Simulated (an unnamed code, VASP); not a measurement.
# Cross-check of Ge between VASP and the unnamed code

One calculation is typed for both programs; each brings its own data sets. How far apart do they land? The cell is taken from a series of runs on this material, whose earlier steps may have relaxed, scaled, displaced or heated it; both programs get it as it stands.

Method: plane waves, with VASP 6.6.1 beside it; PBE, in the unnamed code.

## Step 1: The structure

The cell holds 2 atoms: 2 Ge. Cell: a = 4.044 Å, b = 4.044 Å, c = 25.160 Å, α = 90.0°, β = 90.0°, γ = 120.0°. Vacuum lies along c.

Structure file:

```xyz
2
Lattice="4.0435 0.0000 0.0000 -2.0218 3.5018 0.0000 0.0000 0.0000 25.1600" Properties=species:S:1:pos:R:3
Ge    0.0000    2.3345   10.3393
Ge    2.0218    1.1673    9.6607
```

## Step 2: VASP: zone-centre phonons, PBE, pair 1

Second derivatives magnify differences that forces hide, and they need a tight electronic threshold.

Lines of VASP's logs that name or quote its potential files are left out.

INCAR reads:

```
SYSTEM = Ge
PREC = Accurate
ENCUT = 500
EDIFF = 1E-08
NELM = 120
ISMEAR = 1
SIGMA = 0.2
LREAL = .FALSE.
ALGO = Normal
GGA = PE
NBANDS = 20
LORBIT = 11
LWAVE = .FALSE.
LCHARG = .FALSE.
ISIF = 2
LDIPOL = .TRUE.
IDIPOL = 3
DIPOL = 0.5 0.5 0.397
LVHAR = .TRUE.
IBRION = 8
LASPH = .TRUE.
GGA_COMPAT = .FALSE.
NELMDL = -8
KPAR = 2
```

POSCAR reads:

```
Ge
1.0
    4.0435060635      0.0000000000      0.0000000000
   -2.0217530318      3.5017789714      0.0000000000
    0.0000000000      0.0000000000     25.1600000000
Ge
2
Direct
    0.3333333333      0.6666666667      0.4109427606
    0.6666666667      0.3333333333      0.3839697990
```

KPOINTS reads:

```
Automatic mesh
0
Gamma
12 12 1
0 0 0
```

Potentials, in the order of the species: Ge_d (PBE family, release 64).

Run with:

```sh
$ mpirun -np 2 vasp_std
```

Numbers of over 12 decimals in the logs are rounded to 6 here.

The log of the run:

```text
[banner, memory and clock lines left out]
running    2 mpi-ranks, on    1 nodes
 distrk:  each k-point on    1 cores,    2 groups
 distr:  one band on    1 cores,    1 groups

 POSCAR found type information on POSCAR Ge
 POSCAR found :  1 types and       2 ions
 LDA part: xc-table for (Slater+PW92), standard interpolation
 POSCAR, INCAR and KPOINTS ok, starting setup
 FFT: planning ... GRIDC
 FFT: planning ... GRID_SOFT
 FFT: planning ... GRID
 WAVECAR not read
 entering main loop
       N       E                     dE             d eps       ncg     rms          rms(c)
DAV:   1     0.154724416023E+03    0.15472E+03   -0.13953E+04   912   0.139E+03
DAV:   2     0.799033549099E+01   -0.14673E+03   -0.14361E+03  1044   0.269E+02
DAV:   3    -0.753673704114E+01   -0.15527E+02   -0.15489E+02   976   0.111E+02
DAV:   4    -0.820578739554E+01   -0.66905E+00   -0.66867E+00   980   0.267E+01
DAV:   5    -0.823675302474E+01   -0.30966E-01   -0.30963E-01  1036   0.542E+00
DAV:   6    -0.823778605379E+01   -0.10330E-02   -0.10330E-02  1092   0.850E-01
DAV:   7    -0.823783245522E+01   -0.46401E-04   -0.46402E-04  1088   0.152E-01
DAV:   8    -0.823783346530E+01   -0.10101E-05   -0.10098E-05  1124   0.250E-02    0.284E+00
DAV:   9    -0.814347298911E+01    0.94360E-01   -0.44630E-02  1092   0.289E+00    0.168E+00
DAV:  10    -0.807916787177E+01    0.64305E-01   -0.14064E-01  1032   0.416E+00    0.170E-01
DAV:  11    -0.807867955832E+01    0.48831E-03   -0.19036E-02   900   0.178E+00    0.880E-02
DAV:  12    -0.807777456797E+01    0.90499E-03   -0.14982E-03  1088   0.402E-01    0.501E-02
DAV:  13    -0.807753459298E+01    0.23997E-03   -0.38082E-04   888   0.115E-01    0.210E-02
DAV:  14    -0.807741873197E+01    0.11586E-03   -0.13289E-04   920   0.675E-02    0.164E-02
[...]
DAV:  20    -0.807828190768E+01   -0.50900E-05   -0.42247E-07  1032   0.111E-02    0.872E-04
DAV:  21    -0.807829464986E+01   -0.12742E-04   -0.50654E-07   712   0.321E-03    0.347E-04
DAV:  22    -0.807829856727E+01   -0.39174E-05   -0.11106E-07   812   0.168E-03    0.251E-04
DAV:  23    -0.807830019297E+01   -0.16257E-05   -0.37241E-08   724   0.116E-03    0.174E-04
DAV:  24    -0.807830042879E+01   -0.23581E-06   -0.84553E-09   812   0.143E-03    0.575E-05
DAV:  25    -0.807830049640E+01   -0.67609E-07   -0.28521E-10   688   0.372E-04    0.265E-05
DAV:  26    -0.807830055131E+01   -0.54913E-07   -0.13363E-10   712   0.182E-04    0.125E-05
DAV:  27    -0.807830055511E+01   -0.38062E-08    0.69830E-10   716   0.104E-04
   1 F= -.80783006E+01 E0= -.80778586E+01  d E =-.132581E-02
 Linear response reoptimize wavefunctions to high precision
DAV:   1    -0.807830055828E+01   -0.31605E-08    0.71160E-10   700   0.705E-05
DAV:   2    -0.807830055836E+01   -0.87311E-10    0.76077E-10   588   0.409E-05
 Linear response DOF=           2
 Linear response progress:
  Degree of freedom:   1/  2
       N       E                     dE             d eps       ncg     rms          rms(c)
RMM:   1    -0.187109501281E+00   -0.18711E+00    0.72170E+00  3635   0.425E+01
RMM:   2    -0.194331878054E+00   -0.72224E-02   -0.16816E-02  4814   0.116E+00    0.733E-02
RMM:   3    -0.194500110124E+00   -0.16823E-03   -0.16639E-03  5235   0.435E-01    0.428E-02
RMM:   4    -0.194544038597E+00   -0.43928E-04   -0.20711E-04  5334   0.147E-01    0.584E-03
RMM:   5    -0.194563277544E+00   -0.19239E-04   -0.64531E-05  5628   0.567E-02    0.238E-03
RMM:   6    -0.194575100890E+00   -0.11823E-04   -0.25824E-05  5804   0.201E-02    0.611E-04
RMM:   7    -0.194574943261E+00    0.15763E-06   -0.23102E-06  5891   0.826E-03    0.325E-04
RMM:   8    -0.194575675100E+00   -0.73184E-06   -0.53803E-07  5895   0.336E-03    0.517E-05
RMM:   9    -0.194576128551E+00   -0.45345E-06   -0.28416E-06  6133   0.148E-03    0.455E-05
RMM:  10    -0.194576158920E+00   -0.30370E-07   -0.21445E-06  6001   0.634E-04    0.436E-05
RMM:  11    -0.194575614705E+00    0.54422E-06   -0.16746E-06  5753   0.345E-04    0.105E-04
RMM:  12    -0.194576586432E+00   -0.97173E-06   -0.83253E-07  5554   0.226E-04    0.695E-06
RMM:  13    -0.194576572259E+00    0.14173E-07   -0.56634E-07  6076   0.114E-04    0.284E-06
RMM:  14    -0.194576539442E+00    0.32817E-07   -0.42722E-07  6061   0.625E-05    0.176E-06
RMM:  15    -0.194576540787E+00   -0.13450E-08   -0.28745E-07  5903   0.423E-05    0.201E-06
RMM:  16    -0.194576527090E+00    0.13697E-07   -0.21645E-07  6027   0.309E-05    0.576E-07
RMM:  17    -0.194576514192E+00    0.12898E-07   -0.16306E-07  5863   0.252E-05    0.815E-07
RMM:  18    -0.194576514583E+00   -0.39074E-09   -0.11506E-07  5705   0.222E-05    0.536E-07
RMM:  19    -0.194576519799E+00   -0.52159E-08   -0.88481E-08  5860   0.204E-05    0.108E-07
 first order change of Fermi-energy  -0.34739E-04
 force on displaced ion       1 direction 1 : -10.635   0.000  -0.000
 Linear response progress:
  Degree of freedom:   2/  2
       N       E                     dE             d eps       ncg     rms          rms(c)
RMM:   1    -0.204954609494E+00   -0.20495E+00    0.86899E+00   766   0.519E+01
RMM:   2    -0.200977054106E+00    0.39776E-02   -0.54244E-02  1239   0.469E+00    0.250E-01
RMM:   3    -0.197109897640E+00    0.38672E-02   -0.18878E-02  1278   0.145E+00    0.654E-02
[... 12 lines left out ...]
RMM:  16    -0.198146584837E+00   -0.14890E-06   -0.17639E-08  1342   0.239E-04    0.160E-05
RMM:  17    -0.198146969316E+00   -0.38448E-06   -0.16579E-09  1516   0.129E-04    0.778E-06
RMM:  18    -0.198147595970E+00   -0.62665E-06   -0.11846E-08  1419   0.102E-04    0.689E-06
RMM:  19    -0.198147829126E+00   -0.23316E-06   -0.34661E-09  1338   0.100E-04    0.511E-06
RMM:  20    -0.198148103211E+00   -0.27409E-06   -0.11005E-08  1516   0.633E-05    0.109E-06
RMM:  21    -0.198148135372E+00   -0.32161E-07   -0.86555E-09  1524   0.310E-05    0.753E-07
RMM:  22    -0.198148157028E+00   -0.21656E-07   -0.83235E-09  1442   0.268E-05    0.644E-07
RMM:  23    -0.198148162227E+00   -0.51990E-08   -0.92701E-09  1446   0.240E-05    0.240E-07
 first order change of Fermi-energy  -0.13948E+00
 force on displaced ion       1 direction 3 :  -0.000   0.000  -3.831
 Linear response finished
```

Hardware: 2 MPI ranks of Intel Xeon Platinum 8259CL at 2.50GHz (Skylake/Cascade Lake), shared host.

Parts of OUTCAR (step 2):

```text
ion  position               nearest neighbor table
   1  0.333  0.667  0.411-   2 2.43   2 2.43   2 2.43
   2  0.667  0.333  0.384-   1 2.43   1 2.43   1 2.43

  LATTYP: Found a hexagonal cell.
 ALAT       =     4.0435060635
 C/A-ratio  =     6.2223228072

 Subroutine GETGRP returns: Found 12 space group operations
 (whereof  6 operations were pure point group operations)

The static configuration has the point symmetry C_3v.
 The point group associated with its full space group is D_3d.

 Found     19 irreducible k-points:

   k-points           NKPTS =     19   k-points in BZ     NKDIM =     19   number of bands    NBANDS=     20

   dimension x,y,z NGX =    30 NGY =   30 NGZ =  192
   dimension x,y,z NGXF=    60 NGYF=   60 NGZF=  384

   ENCUT  =  500.0 eV  36.75 Ry    6.06 a.u.   7.37  7.37 45.87*2*pi/ulx,y,z

   NELECT =      28.0000    total number of electrons

 k-points in reciprocal lattice and weights: Automatic mesh
   0.00000000  0.00000000  0.00000000       0.007
   0.08333333  0.00000000  0.00000000       0.042
   0.16666667  0.00000000  0.00000000       0.042
   0.25000000  0.00000000  0.00000000       0.042
   0.33333333 -0.00000000  0.00000000       0.042
   0.41666667  0.00000000  0.00000000       0.042
   0.50000000  0.00000000  0.00000000       0.021
   0.08333333  0.08333333  0.00000000       0.042
   0.16666667  0.08333333  0.00000000       0.083
[...]
0.33333333  0.25000000  0.00000000       0.083
   0.33333333  0.33333333  0.00000000       0.014

 dipolmoment           0.000000      0.000000     -0.000000 electrons x Angstroem

 average (electrostatic) potential at core
       1 -82.3647       2 -82.3647

  Total       -0.0445463     -0.0445463     -0.0298472      0.0000000      0.0000000      0.0000000
  in kB       -0.2003386     -0.2003386     -0.1342321      0.0000000      0.0000000      0.0000000
  external PRESSURE =      -0.1783031 kB  Pullay stress =       0.0000000 kB

  energy-cutoff  :      500.00
  volume of cell :      356.25
      direct lattice vectors                 reciprocal lattice vectors
     4.043506063  0.000000000  0.000000000     0.247310127  0.142784569  0.000000000
    -2.021753032  3.501778971  0.000000000     0.000000000  0.285569137  0.000000000
     0.000000000  0.000000000 25.160000000     0.000000000  0.000000000  0.039745628

 POSITION                                       TOTAL-FORCE (eV/Angst)
 -----------------------------------------------------------------------------------
     -0.00000      2.33452     10.33932         0.000000      0.000000      0.000557
      2.02175      1.16726      9.66068        -0.000000     -0.000000     -0.000557
 -----------------------------------------------------------------------------------
    total drift:                               -0.000000     -0.000000     -0.000164

 Eigenvectors and eigenvalues of the dynamical matrix
 ----------------------------------------------------

   1 f  =    8.461438 THz    53.164781 2PiTHz  282.243179 cm-1    34.993679 meV
             X         Y         Z           dx          dy          dz
     -0.000000  2.334519 10.339320     0.262345   -0.656639   -0.000000
      2.021753  1.167260  9.660680    -0.262345    0.656639   -0.000000

   2 f  =    8.461438 THz    53.164781 2PiTHz  282.243179 cm-1    34.993679 meV
             X         Y         Z           dx          dy          dz
     -0.000000  2.334519 10.339320     0.656639    0.262345    0.000000
      2.021753  1.167260  9.660680    -0.656639   -0.262345    0.000000

   3 f  =    5.078644 THz    31.910064 2PiTHz  169.405345 cm-1    21.003576 meV
             X         Y         Z           dx          dy          dz
     -0.000000  2.334519 10.339320     0.000000   -0.000000    0.707107
      2.021753  1.167260  9.660680    -0.000000   -0.000000   -0.707107

   4 f  =    0.000000 THz     0.000001 2PiTHz    0.000005 cm-1     0.000001 meV
             X         Y         Z           dx          dy          dz
     -0.000000  2.334519 10.339320     0.700406    0.097056   -0.003429
      2.021753  1.167260  9.660680     0.700406    0.097056   -0.003429

   5 f  =    0.000000 THz     0.000001 2PiTHz    0.000003 cm-1     0.000000 meV
             X         Y         Z           dx          dy          dz
     -0.000000  2.334519 10.339320    -0.097038    0.698388   -0.053267
      2.021753  1.167260  9.660680    -0.097038    0.698388   -0.053267

   6 f/i=    0.000000 THz     0.000000 2PiTHz    0.000002 cm-1     0.000000 meV
             X         Y         Z           dx          dy          dz
     -0.000000  2.334519 10.339320     0.003925   -0.053233   -0.705089
      2.021753  1.167260  9.660680     0.003925   -0.053233   -0.705089

 ELASTIC MODULI CONTR FROM IONIC RELAXATION (kBar)
 Direction    XX          YY          ZZ          XY          YZ          ZX
 --------------------------------------------------------------------------------
 XX        -305.1960   -270.2751   -298.6581      0.0000    -15.4463      0.0000
 YY        -270.2751   -305.1960   -298.6581      0.0000     15.4463     -0.0000
 ZZ        -298.6581   -298.6581   -309.9952      0.0000      0.0000     -0.0000
 XY           0.0000      0.0000      0.0000    -17.4605     -0.0000    -20.4020
 YZ         -15.4463     15.4463      0.0000     -0.0000    -13.6645      0.0000
 ZX           0.0000     -0.0000     -0.0000    -20.4020      0.0000    -23.8390
 --------------------------------------------------------------------------------

 vacuum level on the upper side and lower side of the slab         1.167         1.167
```

Energies printed during the response cycles are not total energies of the cell.

## Step 3: unnamed code: zone-centre phonons, PBE, pair 1

The unnamed code runs on its PAW soft_1 files.

The same cell, functional, mesh and smearing now go to the unnamed code, which takes its cutoff from its data sets.

input.yaml reads:

```yaml
crystal:
  lattice:
    - [4.0435060635, 0.0, 0.0]
    - [-2.0217530318, 3.5017789714, 0.0]
    - [0.0, 0.0, 25.16]
  atoms:
    - { symbol: Ge, position: [0.3333333333, 0.6666666667, 0.4109427606] }
    - { symbol: Ge, position: [0.6666666667, 0.3333333333, 0.383969799] }
  periodic: [true, true, false]
kpoints:
  mp_grid: { grid: [12, 12, 1] }
hamiltonian:
  xc: pbe
  pseudopotentials: { kind: paw, paw: { folder: soft_1 } }
scf:
  occupations: { method: methfessel_paxton, width: 0.2 }
output:
  eigenvalues: true
phonons:
  method: dfpt
```

Run with:

```sh
$ dft run input.yaml --threads 4 --pin off --max-ram 16384MiB --backend cpu --events-out ev --progress --plain --runs-dir out
```

The log of the run:

```text
Warning: crystal.symmetry: narrowed to the stabiliser of the run's FFT grids — unitary ops 12 → 6. A phonons.method: dfpt run fills in the rows of the dynamical matrix that it does not solve by its symmetry operations, which is exact only for operations that map its FFT grids onto themselves: filled in by any other, the frequencies could depend on the order in which like atoms are typed, or, by more than the grids' own error, on where the crystal sits among the grids' points. Excluded: 6 operations. The run can therefore solve more perturbations, solve them on more k-points, or both, and cost more. [rest of the remark cut]
Engine: dft, aarch64-unknown-linux-gnu
Pseudopotentials: kind: paw
Pseudopotential: Ge, paw, valence charge 14, recommended cutoff 420 eV (normal), soft_1/Ge.paw
Functional definition: PBE
  parameter kappa = 0.804
  parameter beta = 0.066725
  exchange = pbe_x(kappa = kappa, mu = beta*pi^2/3)
  correlation = pbe_c(beta = beta)
Crystal: 2 atoms, lattice volume = 356.252 Å³
Basis set: ecut = 420 eV, 6985 PW (Γ), exchange–correlation on 60×60×360 points (8 copies of the dense FFT grid, shifted against one another)
Bands: 18, of which v1, the nominal top of the filled ones, is band 14 counted from 1 (13 counted from 0)
Symmetry: 12 space group operations
k-points: 43 of 144 (irreducible under 2 space group operations, time reversal used)
Non-local potential: Ge, projectors of the file, l = 0: 2, l = 1: 2, l = 2: 3, l = 3: 1
PAW form: soft (Blöchl's): semilocal exchange-correlation on the pseudo side does not see the compensation charge
PAW one-centre angular grid: Ge, 590 points (default); XC on 64 Gauss nodes
Initial density: superposition of atomic densities (neutral atoms: chi_scale 0, normalization atom)
Initial wavefunctions: pseudopotential atomic-orbital guess
Functional: x = pbe(κ = 0.804, μ = 0.219515), c = pbe(β = 0.066725)
iter 1 solved again at ethr=1.85e-3 eV; its pass at ethr=3.10e-3 eV (dr2=5.18e-1 eV) is discarded
SCF iter   1: F=—  HF=-8589.152991 eV  |F-HF|=—  |Δ(HF+E_count)|=         —  Δρ=1.14e-2  dr2=5.23e-1  ethr=1.85e-3  ⟨swp⟩=1.3  Hψ=5885  notcnv=0
preconditioner: auto → LDOS  [insulator: Δε(μ)=0.524 eV  Ē_g=8.787 eV  σ=0.200 eV  W_gap=0.51  n_scr=14 (ndim 8)  ℏωp=5.6 eV  f_vac=0.789  D(μ)=0.25/eV (n_scr^D=2)  ε∞_Penn≈1.4  β→1.0]
SCF iter   2: F=—  HF=-8589.044061 eV  |F-HF|=—  |Δ(HF+E_count)|=   1.09e-1  S|Δr|=    0.00e0  Δρ=2.79e-3  dr2=4.78e-2  ethr=1.85e-3  ⟨swp⟩=4.0  Hψ=1945  notcnv=0
SCF iter   3: F=—  HF=-8589.025001 eV  |F-HF|=—  |Δ(HF+E_count)|=   1.91e-2  S|Δr|=    0.00e0  Δρ=6.24e-4  dr2=1.86e-3  ethr=1.71e-4  ⟨swp⟩=3.3  Hψ=1645  notcnv=0
SCF iter   4: F=—  HF=-8589.024346 eV  |F-HF|=—  |Δ(HF+E_count)|=   6.55e-4  S|Δr|=    0.00e0  Δρ=7.90e-5  dr2=1.92e-5  ethr=6.63e-6  ⟨swp⟩=3.2  Hψ=1519  notcnv=0
SCF iter   5: F=—  HF=-8589.024336 eV  |F-HF|=—  |Δ(HF+E_count)|=   1.01e-5  S|Δr|=    0.00e0  Δρ=4.79e-5  dr2=5.73e-6  ethr=6.86e-8  ⟨swp⟩=3.3  Hψ=1986  notcnv=0
SCF iter   6: F=—  HF=-8589.024328 eV  |F-HF|=—  |Δ(HF+E_count)|=   7.42e-6  S|Δr|=    0.00e0  Δρ=9.51e-6  dr2=2.26e-7  ethr=2.05e-8  ⟨swp⟩=2.0  Hψ=1396  notcnv=0
SCF iter   7: F=—  HF=-8589.024335 eV  |F-HF|=—  |Δ(HF+E_count)|=   6.44e-6  S|Δr|=    0.00e0  Δρ=1.71e-6  dr2=9.93e-9  ethr=8.07e-10  ⟨swp⟩=2.7  Hψ=1493  notcnv=0
SCF iter   8: F=—  HF=-8589.024335 eV  |F-HF|=—  |Δ(HF+E_count)|=   7.44e-9  S|Δr|=    0.00e0  Δρ=1.24e-7  dr2=4.43e-11  ethr=3.55e-11  ⟨swp⟩=3.0  Hψ=1581  notcnv=0
SCF iter   9: F=-8589.024335 eV  HF=-8589.024335 eV  |F-HF|=1.82e-11  |Δ(HF+E_count)|=  5.71e-10  S|Δr|=    0.00e0  Δρ=1.04e-8  dr2=3.90e-13  ethr=1.00e-12  ⟨swp⟩=13.6  Hψ=5806  notcnv=0
SCF 1 converged in 9 iterations: F = -8589.024335 eV  dr2 = 3.90e-13
  greatest PAW one-centre occupation: 0.998 electrons in one spin orbital (limit 2), on the Ge atom at site 1 (counted from 0), in its partial waves of l = 2
DFPT response loops at Γ: preconditioner auto → none (partly filled bands, converged f_vac=0.804); β = 0.50; Broyden in place of MSR1
SCF converged after 9 iterations
Stability not checked: this state was not tested for a lower state beside it, because cold or Methfessel-Paxton smearing, or corrected tetrahedra, fill the levels in a way that the test cannot read (fill_not_monotonic; see scf.lower_state_search)
Free energy (F): -8589.024335 eV
Harris-Foulkes:  -8589.024335 eV  (|F-HF|=1.82e-11)
Internal energy: -8589.023009 eV  (E = F + TS)
E sigma→0 (E₀):  -8589.024003 eV
Entropy (-TS):   -0.001326 eV (-0.663 meV/atom)
Fermi energy:    -4.467432 eV
Step filling:    the computed levels leave a gap of 0.0000 eV = 0.0 smearing widths at the electron count; against every level under it full and every level over it empty, smearing changes F+E_penalty+E_count by -1.549 meV and its σ→0 estimate by -1.218 meV
--- Per-component energies (eV) ---
  E_band       = -652.099684
  E_kinetic    = 182.802371
  E_local      = -32554.899403  (includes V_loc(G=0)·N_el)
  E_nonlocal   = 431.898026
  E_hartree    = 15995.858362
  E_xc         = -141.945668
  E_vxc        = -128.058295  (∫ρ·V_xc dr)
  E_paw        = -4022.479500  (= ΣΔE_a)
  E_vpaw       = -575.559073  (= ΣTr[D̂ρ^β])
  E_aug_tail   = 0.000031  (compensation charges beyond the density's cutoff)
  E_ewald      = 11519.742772
  E_smearing   = -0.001326  (= −TS)
  E_closure    = -0.000000  (closes the sum)
  Σ components = -8589.024335   (vs F -8589.024335, Δ=0.00e0)
--- Band table (eV; the first three rows and the last of 43) ---
  k-point 0: bands = [... 10 lower, -15.7267, -7.9870, -4.9491, -4.9491, -4.0013, -2.1454, -0.6147, -0.6147]
  k-point 1: bands = [... 10 lower, -15.6511, -8.0482, -5.8105, -5.1062, -3.1308, -2.1105, -0.7113, -0.3269]
  k-point 2: bands = [... 10 lower, -15.4261, -8.4620, -6.5449, -5.4679, -2.5190, -2.0516, -0.4566, 0.1010]
  k-point 42: bands = [... 10 lower, -13.8212, -11.4680, -7.6840, -5.4896, -3.4400, 0.0495, 0.4966, 0.6073]
--- Phonons (Γ-DFPT): 4 representative perturbations + reference, on 43 of 144 k-points (Σ response iterations 13) ---
  ASR residual: 7.817e-5 → 0.000e0 eV/Å²; symmetrization residual: 2.614e-5 eV/Å²
  The last average, over the group as it would stand without the narrowing to the FFT grids, took up to 3.553e-15 eV/Å² of the zone centre's force constants
  ASR residual per site (eV/Å²): 7.82e-5 3.21e-5
  Γ frequencies (cm⁻¹): 0.00 0.00 0.00 169.02 282.77 282.77
  non-analytic LO–TO correction: not included (Born effective charges unavailable; polar crystals: no LO–TO splitting at Γ)
```

Elapsed: 32 s, on 4 threads of Arm Neoverse V2, shared host; peak memory 1.3 GiB.

The column dr2 measures how far the density is from self-consistency, as an energy; F and HF (Harris–Foulkes) agree once it is small.

## Rerun: the dipole correction in a response run

The input of VASP's phonon run in step 2 combines linear response (IBRION = 8) with the dipole correction (LDIPOL). VASP doesn't warn of that, but in this version the combination can spoil the modes that move atoms along the normal.

The rerun leaves the dipole correction out. Changes to INCAR:

```diff
-LDIPOL = .TRUE.
-IDIPOL = 3
-DIPOL = 0.5 0.5 0.397
-LVHAR = .TRUE.
-KPAR = 2
+KPAR = 4
```

KPAR shares the k points among the ranks. The runs of the test:

| run | LDIPOL |
| --- | --- |
| first run | on |
| rerun | off |
| finite displacements | on |

The modes in cm⁻¹, with imaginary ones negative and each column sorted, so that a row need not be the same vibration throughout:

| no. | first run | rerun | finite displacements | unnamed code, unchanged |
| --- | --- | --- | --- | --- |
| 1 | 0.0 | 0.0 | 0.0 | 0.0 |
| 2 | 0.0 | 0.0 | 0.0 | 0.0 |
| 3 | 0.0 | 0.0 | 0.0 | 0.0 |
| 4 | 169.4 | 168.5 | 168.7 | 169.0 |
| 5 | 282.2 | 282.2 | 282.3 | 282.8 |
| 6 | 282.2 | 282.2 | 282.3 | 282.8 |

Finite displacements (IBRION = 6) are an independent check, and do work with the dipole correction. Row by row, the rerun and that check differ by at most 0.2 cm⁻¹. The first run was on 2 MPI ranks of Intel Xeon Platinum 8259CL at 2.50GHz (Skylake/Cascade Lake), shared host. The new runs used another build of VASP 6.6.1, on 4 MPI ranks of AMD EPYC (Zen 3) in a virtual machine, shared host.

Row by row, the first run and the rerun differ by at most 0.9 cm⁻¹. Row by row, the rerun and the unnamed code differ by at most 0.6 cm⁻¹. The other numbers above are still those of the first settings.

(Continued in part 2 of 2.)

[Lines on the potential files, build, host, timing and source positions are cut from VASP's logs without a mark.]

[Logs are printed without paths, hosts, clocks, repeated set-up lines and the standing remarks that a program may print on its own settings, such as how far it seeks lower states.]

[Hosts, paths, dates, database ids (printed as entryN), source tags and the programs' standing remarks are cut or masked in the printed files.]

[VASP runs that did not converge can be left out without a line of their own.]
